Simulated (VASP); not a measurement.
# Nb16B (a cell with a defect) in VASP: single point with PBE

Aim: the single point of Nb16B (a cell with a defect) with PBE.

Program: VASP 6.6.1. These are calculated values, not measurements. Logs are shortened: lines on timing, memory, paths and dates and some standing lists are left out, and cuts for length are marked.

**1. The cell of the first run**

The cell holds a defect, 17 atoms: a = 6.685 Å, b = 6.685 Å, c = 6.685 Å, α = 90.00°, β = 90.00°, γ = 90.00°.

**2. Single point, PBE**

The input, INCAR:

```
SYSTEM = Nb16B
ALGO     = Normal         ! electronic algorithm
EDIFF    = 1E-6           ! SCF threshold, eV
ENCUT    = 420            ! plane-wave cutoff, eV
GGA      = PE             ! functional
GGA_COMPAT= .FALSE.      
ISIF     = 2              ! what is computed and relaxed
ISMEAR   = -1             ! smearing method
LASPH    = .TRUE.         ! aspherical terms in the spheres
LCHARG   = .FALSE.        ! write CHGCAR
LREAL    = .FALSE.        ! projectors in reciprocal space
LWAVE    = .FALSE.        ! write WAVECAR
NBANDS   = 120            ! bands
NELM     = 120            ! most SCF steps
PREC     = Accurate       ! precision mode
SIGMA    = 0.5            ! smearing width, eV
```

The input, KPOINTS:

```
k-points
0
G
  3 3 3
  0 0 0
```

The input, POSCAR:

```
Nb16B
1.0
    6.6851643200      0.0000000000      0.0000000000
    0.0000000000      6.6851643200      0.0000000000
    0.0000000000      0.0000000000      6.6851643200
Nb B
16 1
Direct
   -0.0035234736     -0.0005219019      0.0001476403
    0.2498553394      0.2375147302      0.2381857683
   -0.0002610257     -0.0005130764      0.5001438768
    0.2498504031      0.2375112898      0.7621339964
   -0.0002586324      0.4994836088      0.0001581113
    0.2498638657      0.7614652021      0.2381805329
    0.0539295644      0.4994973706      0.5001667633
    0.2498596773      0.7614677450      0.7621408773
    0.5032369945     -0.0005178631      0.0001459949
    0.7498596534      0.2545684621      0.2552336664
    0.4999736491     -0.0005087384      0.5001473172
    0.7498604013      0.2545717530      0.7450569293
    0.4999721533      0.4994732874      0.0001552692
    0.7498490329      0.7443923233      0.2552362094
    0.4457839564      0.4994960244      0.5001669129
    0.7498530717      0.7443879854      0.7450546855
    0.7498566617      0.4994629661      0.5001242812
```

Potentials or basis: VASP PAW PBE potentials, release 64 (Nb_sv, B).

On the command line:

```
cat potpaw_PBE.64/Nb_sv/POTCAR potpaw_PBE.64/B/POTCAR > POTCAR
mpirun -np 1 vasp_std > vasp.out
```

OUTCAR:

```text
SYSTEM = Nb16B
   EDIFF = 1E-6
   ENCUT = 420
   GGA = PE
   ISIF = 2
   ISMEAR = -1
   LASPH = .TRUE.
   LREAL = .FALSE.
   NELM = 120
   PREC = Accurate

 ion  position               nearest neighbor table
   1  0.996  0.999  0.000-   8 2.82   4 2.82   6 2.82   2 2.82  10 2.92  12 2.92  14 2.92  16 2.92

   2  0.250  0.238  0.238-   7 2.80  15 2.80   1 2.82   9 2.82   3 2.90  11 2.90  13 2.90   5 2.90

   3  1.000  0.999  0.500-  10 2.89  12 2.89  14 2.89  16 2.89   2 2.90   6 2.90   4 2.90   8 2.90

   4  0.250  0.238  0.762-   7 2.80  15 2.80   1 2.82   9 2.82  13 2.90   5 2.90   3 2.90  11 2.90

   5  1.000  0.499  0.000-  10 2.89  14 2.89  12 2.89  16 2.89   4 2.90   2 2.90   8 2.90   6 2.90

   6  0.250  0.761  0.238-  15 2.80   7 2.80   9 2.82   1 2.82  11 2.90   3 2.90  13 2.90   5 2.90

   7  0.054  0.499  0.500-  17 2.03  15 2.62   8 2.80   4 2.80   6 2.80   2 2.80
   8  0.250  0.761  0.762-  15 2.80   7 2.80   9 2.82   1 2.82   5 2.90  13 2.90  11 2.90   3 2.90

   9  0.503  0.999  0.000-   8 2.82   6 2.82   4 2.82   2 2.82  14 2.92  10 2.92  16 2.92  12 2.92

  10  0.750  0.255  0.255-  17 2.32  13 2.89   3 2.89   5 2.89  11 2.89   1 2.92   9 2.92
  11  0.500  0.999  0.500-  10 2.89  12 2.89  14 2.89  16 2.89   6 2.90   2 2.90   4 2.90   8 2.90

  12  0.750  0.255  0.745-  17 2.32   3 2.89  11 2.89  13 2.89   5 2.89   1 2.92   9 2.92
  13  0.500  0.499  0.000-  10 2.89  14 2.89  12 2.89  16 2.89   4 2.90   2 2.90   8 2.90   6 2.90

  14  0.750  0.744  0.255-  17 2.32  13 2.89   5 2.89  11 2.89   3 2.89   9 2.92   1 2.92
  15  0.446  0.499  0.500-  17 2.03   7 2.62   8 2.80   6 2.80   4 2.80   2 2.80
  16  0.750  0.744  0.745-  17 2.32  11 2.89   3 2.89  13 2.89   5 2.89   9 2.92   1 2.92
  17  0.750  0.499  0.500-  15 2.03   7 2.03  10 2.32  14 2.32  12 2.32  16 2.32

  LATTYP: Found a simple cubic cell.
 ALAT       =     6.6851643200

  Lattice vectors:

 A1 = (   6.6851643200,   0.0000000000,   0.0000000000)
 A2 = (   0.0000000000,   6.6851643200,   0.0000000000)
 A3 = (   0.0000000000,   0.0000000000,   6.6851643200)

Analysis of symmetry for initial positions (statically):
=====================================================================
 Subroutine PRICEL returns:
 Original cell was already a primitive cell.

 Routine SETGRP: Setting up the symmetry group for a
 simple cubic supercell.

 Subroutine GETGRP returns: Found  1 space group operations
 (whereof  1 operations were pure point group operations)
 out of a pool of 48 trial point group operations.

The static configuration has the point symmetry C_1 .

Analysis of symmetry for dynamics (positions and initial velocities):
=====================================================================
 Subroutine PRICEL returns:
 Original cell was already a primitive cell.

 Routine SETGRP: Setting up the symmetry group for a
 simple cubic supercell.

 Subroutine GETGRP returns: Found  1 space group operations
 (whereof  1 operations were pure point group operations)
 out of a pool of 48 trial point group operations.

The dynamic configuration has the point symmetry C_1 .

 Subroutine INISYM returns: Found  1 space group operations
 (whereof  1 operations are pure point group operations),
 and found     1 'primitive' translations

----------------------------------------------------------------------------------------

                                     Primitive cell

  volume of cell :     298.7695

  direct lattice vectors                    reciprocal lattice vectors
     6.685164320  0.000000000  0.000000000     0.149584954  0.000000000  0.000000000
     0.000000000  6.685164320  0.000000000     0.000000000  0.149584954  0.000000000
     0.000000000  0.000000000  6.685164320     0.000000000  0.000000000  0.149584954

  length of vectors
     6.685164320  6.685164320  6.685164320     0.149584954  0.149584954  0.149584954

  position of ions in fractional coordinates (direct lattice)
     0.996476526  0.999478098  0.000147640
     0.249855339  0.237514730  0.238185768
     0.999738974  0.999486924  0.500143877
     0.249850403  0.237511290  0.762133996
     0.999741368  0.499483609  0.000158111
     0.249863866  0.761465202  0.238180533
[... 9 lines left out ...]
     0.749853072  0.744387985  0.745054686
     0.749856662  0.499462966  0.500124281

  ion indices of the primitive-cell ions
   primitive index   ion index
                 1           1
                 2           2
                 3           3
                 4           4
                 5           5
                 6           6
[... 9 lines left out ...]
                16          16
                17          17

----------------------------------------------------------------------------------------

 KPOINTS: k-points

Automatic generation of k-mesh.
 Grid dimensions read from file:
 generate k-points for:    3    3    3

 Generating k-lattice:

  Cartesian coordinates                     Fractional coordinates (reciprocal lattice)
     0.049861651  0.000000000  0.000000000     0.333333333  0.000000000  0.000000000
     0.000000000  0.049861651  0.000000000     0.000000000  0.333333333  0.000000000
     0.000000000  0.000000000  0.049861651     0.000000000  0.000000000  0.333333333

  Length of vectors
     0.049861651  0.049861651  0.049861651

  Shift w.r.t. Gamma in fractional coordinates (k-lattice)
     0.000000000  0.000000000  0.000000000

 Subroutine IBZKPT returns following result:
 ===========================================

 Found     14 irreducible k-points:

 Following reciprocal coordinates:
            Coordinates               Weight
  0.000000  0.000000  0.000000      1.000000
  0.333333  0.000000  0.000000      2.000000
  0.000000  0.333333  0.000000      2.000000
  0.000000  0.000000  0.333333      2.000000
  0.333333  0.333333  0.000000      2.000000
  0.000000  0.333333  0.333333      2.000000
  0.333333  0.000000  0.333333      2.000000
 -0.333333  0.333333  0.000000      2.000000
 -0.333333  0.000000  0.333333      2.000000
  0.000000 -0.333333  0.333333      2.000000
  0.333333  0.333333  0.333333      2.000000
 -0.333333  0.333333  0.333333      2.000000
 -0.333333 -0.333333  0.333333      2.000000
  0.333333 -0.333333  0.333333      2.000000
   k-points           NKPTS =     14   k-points in BZ     NKDIM =     14   number of bands    NBANDS=    120
   number of dos      NEDOS =    301   number of ions     NIONS =     17
   total plane-waves  NPLWV = 110592
   dimension x,y,z NGX =    48 NGY =   48 NGZ =   48
   dimension x,y,z NGXF=    96 NGYF=   96 NGZF=   96
   ions per type =              16   1
   NGX,Y,Z   is equivalent  to a cutoff of  11.94, 11.94, 11.94 a.u.
   NGXF,Y,Z  is equivalent  to a cutoff of  23.87, 23.87, 23.87 a.u.
 SYSTEM =  Nb16B
   PREC   = accura    normal or accurate (medium, high low for compatibility)
   ISTART =      0    job   : 0-new  1-cont  2-samecut
   ICHARG =      2    charge: 1-file 2-atom 10-const
   ISPIN  =      1    spin polarized calculation?
   LNONCOLLINEAR =      F non collinear calculations
   LSORBIT =      F    spin-orbit coupling
   LASPH  =      T    aspherical Exc in radial PAW
   ENCUT  =  420.0 eV  30.87 Ry    5.56 a.u.  11.17 11.17 11.17*2*pi/ulx,y,z
   NELM   =    120;   NELMIN=  2; NELMDL= -5     # of ELM steps
   EDIFF  = 0.1E-05   stopping-criterion for ELM
   LREAL  =      F    real-space projection
   EDIFFG = 0.1E-04   stopping-criterion for IOM
   NSW    =      0    number of steps for IOM
   IBRION =     -1    ionic relax: 0-MD 1-quasi-New 2-CG
   NFREE  =      0    steps in history (QN), initial steepest desc. (CG)
   ISIF   =      2    stress and relaxation
   ISYM   =      2    0-nonsym 1-usesym 2-fastsym
   POTIM  = 0.5000    time-step for ionic-motion
   TEBEG  =    0.0;   TEEND  =   0.0 temperature during run
   PSTRESS=    0.0 pullay stress
   NELECT =     211.0000    total number of electrons
   NUPDOWN=      -1.0000    fix difference up-down
   EMIN   =  10.00;   EMAX   =-10.00  energy-range for DOS
   EFERMI =   0.00;   METHOD = LEGACY
   ISMEAR =    -1;   SIGMA  =   0.50  broadening in eV -4-tet -1-fermi 0-gaus
   EFERMI_NEDOS =   21; number of points for ismear=-14 and -15
   IALGO  =     38    algorithm
   IMIX   =      4    mixing-type and parameters
     AMIX     =   0.40;   BMIX     =  1.00
     AMIX_MAG =   1.60;   BMIX_MAG =  1.00
  volume/ion in A,a.u.               =      17.57       118.60
  Fermi-wavevector in a.u.,A,eV,Ry     =   1.457886  2.755005 28.918252  2.125432
  Thomas-Fermi vector in A             =   2.574635
   LORBIT       =      0    0 simple, 1 ext, 2 COOP (PROOUT), +10 PAW based schemes
   GGA     = PE    functional components
   LHFCALC =     F    Hartree Fock is set to
   AEXX    =    0.0000 exact exchange contribution
   IVDW    =     0    specifies the selected vdW correction
   LEPSILON=     F    determine dielectric tensor
   LRPA    =     F    only Hartree local field effects (RPA)
 non-spin polarized calculation
  energy-cutoff  :      420.00
  volume of cell :      298.77
 maximum number of plane-waves:      5868
 NGX is ok and might be reduce to    48
   NGX = 23   NGY = 23   NGZ = 23

 number of electron     211.0000009 magnetization

 Free energy of the ion-electron system (eV)
  ---------------------------------------------------
  ext. energy  EPLUGINS =         0.00000000
  ---------------------------------------------------
  free energy    TOTEN  =      -176.93085367 eV

  energy without entropy =     -163.19310001  energy(sigma->0) =     -170.06197684

 E-fermi :  11.1284     XC(G=0): -12.4126

 val. band max:       11.1174908478   @ k =   0.0000  -0.3333   0.3333
 cond. band min:      11.2054206247   @ k =   0.3333   0.3333   0.0000
 fundamental gap:      0.0879297769
 Fermi energy:        11.1283700732

 k-point     1 :       0.0000    0.0000    0.0000
  band No.  band energies     occupation
      1     -43.5054      2.00000
      2     -43.3619      2.00000
      3     -43.3619      2.00000
      4     -43.3497      2.00000
      5     -43.3442      2.00000
      6     -43.3347      2.00000
[... 109 lines left out ...]
    116      12.7933      0.06912
    117      12.8173      0.06599
[... 1558 lines left out ...]
    116      13.1316      0.03575
    117      13.1469      0.03469
 [bands above 117 left out]

------------------------ aborting loop because EDIFF is reached ----------------------------------------

  FORCE on cell =-STRESS in cart. coord.  units (eV):
  Direction    XX          YY          ZZ          XY          YZ          ZX
  --------------------------------------------------------------------------------------
  -------------------------------------------------------------------------------------
  Total       18.4958521      5.2492924      5.2499424     -0.0023946     -0.0006987     -0.0023794
  in kB       99.1856096     28.1497852     28.1532712     -0.0128412     -0.0037467     -0.0127597
  external PRESSURE =      51.8295553 kB  Pullay stress =       0.0000000 kB

 VOLUME and BASIS-vectors are now :
 -----------------------------------------------------------------------------
  energy-cutoff  :      420.00
  volume of cell :      298.77
      direct lattice vectors                 reciprocal lattice vectors
     6.685164320  0.000000000  0.000000000     0.149584954  0.000000000  0.000000000
     0.000000000  6.685164320  0.000000000     0.000000000  0.149584954  0.000000000
     0.000000000  0.000000000  6.685164320     0.000000000  0.000000000  0.149584954

 POSITION                                       TOTAL-FORCE (eV/Angst)
 -----------------------------------------------------------------------------------
      6.66161      6.68168      0.00099         0.009033      0.000473      0.000551
      1.67032      1.58782      1.59231        -0.000076      0.008096      0.008371
      6.68342      6.68173      3.34354         0.002555     -0.000040      0.000389
      1.67029      1.58780      5.09499         0.000103      0.008515     -0.008947
      6.68344      3.33913      0.00106         0.002567      0.000206     -0.000070
      1.67038      5.09052      1.59228        -0.000483     -0.008734      0.008742
[... 9 lines left out ...]
      5.01289      4.97636      4.98081         0.000341      0.010994      0.011242
      5.01291      3.33899      3.34341        -0.000011      0.000746      0.000692
 -----------------------------------------------------------------------------------
    total drift:                                0.000125      0.000201     -0.000027

  FREE ENERGIE OF THE ION-ELECTRON SYSTEM (eV)
  ---------------------------------------------------
  free  energy   TOTEN  =      -176.9308536728 eV

  energy  without entropy=     -163.1931000102  energy(sigma->0) =     -170.06197684
```

It took 54 min on 1 thread of Intel Xeon 8259CL, shared host; peak memory 0.48 GiB.

Results:

| Item | Value |
| --- | --- |
| Free energy | -176.9309 eV |
| Pressure | 5.2 GPa |
| Largest force | 0.016 eV/Å |
| Band gap on the k mesh | zero (an odd number of electrons rules out a gap without spin polarisation) |

Forces in eV/Å, atoms in the order of the input:
```
Nb   0.009  0.000  0.001
Nb   0.000  0.008  0.008
Nb   0.003  0.000  0.000
Nb   0.000  0.009 -0.009
Nb   0.003  0.000  0.000
Nb   0.000 -0.009  0.009
Nb   0.003  0.000 -0.001
Nb  -0.001 -0.008 -0.009
Nb  -0.009  0.000  0.000
Nb   0.000 -0.012 -0.012
Nb  -0.003  0.000  0.000
Nb   0.000 -0.011  0.011
Nb  -0.002  0.000  0.000
Nb   0.000  0.012 -0.011
Nb  -0.002  0.000  0.000
Nb   0.000  0.011  0.011
B    0.000  0.001  0.001
```

Caveat: so wide a smearing shifts energies and pressures.

The «fundamental gap» in VASP's log is the distance between the sampled levels on either side of the Fermi energy, which even a metal has on a finite mesh.

A second look at the settings:

There is a warning in the output of the VASP run above:

```
Your highest band is occupied at some k-points! Unless you are
performing a calculation for an insulator or semiconductor, without
unoccupied bands, you have included TOO FEW BANDS!! Please increase
the parameter NBANDS in file INCAR to ensure that the highest band
is unoccupied at all k-points. It is always recommended to include
a few unoccupied bands to accelerate the convergence of
molecular-dynamics runs (even for insulators or semiconductors),
since the presence of unoccupied bands improves wavefunction
prediction and helps to suppress 'band-crossings'.
```

With 120 bands the highest one wasn't always empty. A run without an empty band can't tell whether further states should be occupied, and if they should, its results are off.

The run was repeated with this line in the INCAR, and nothing else changed:

```
NBANDS = 168
```

The warning no longer appears.

|  | first run | second run |
| --- | --- | --- |
| energy per atom, σ → 0 (eV) | -10.0036 | -9.9931 |
| pressure (GPa) | 5.18 | 5.42 |
| largest force on an atom (eV/Å) | 0.016 | 0.006 |

With the change the energy per atom rises by 0.0105 eV and the pressure rises by 0.24 GPa. As far as this setting goes, the second run's values are the better ones. The other settings and the input cell are as before, and weren't tested.

Both runs used VASP 6.6.1, the later one in a build with local bug fixes that don't change this comparison. The second took 20 min on one core of an Intel Xeon Platinum 8375C, on a shared host.
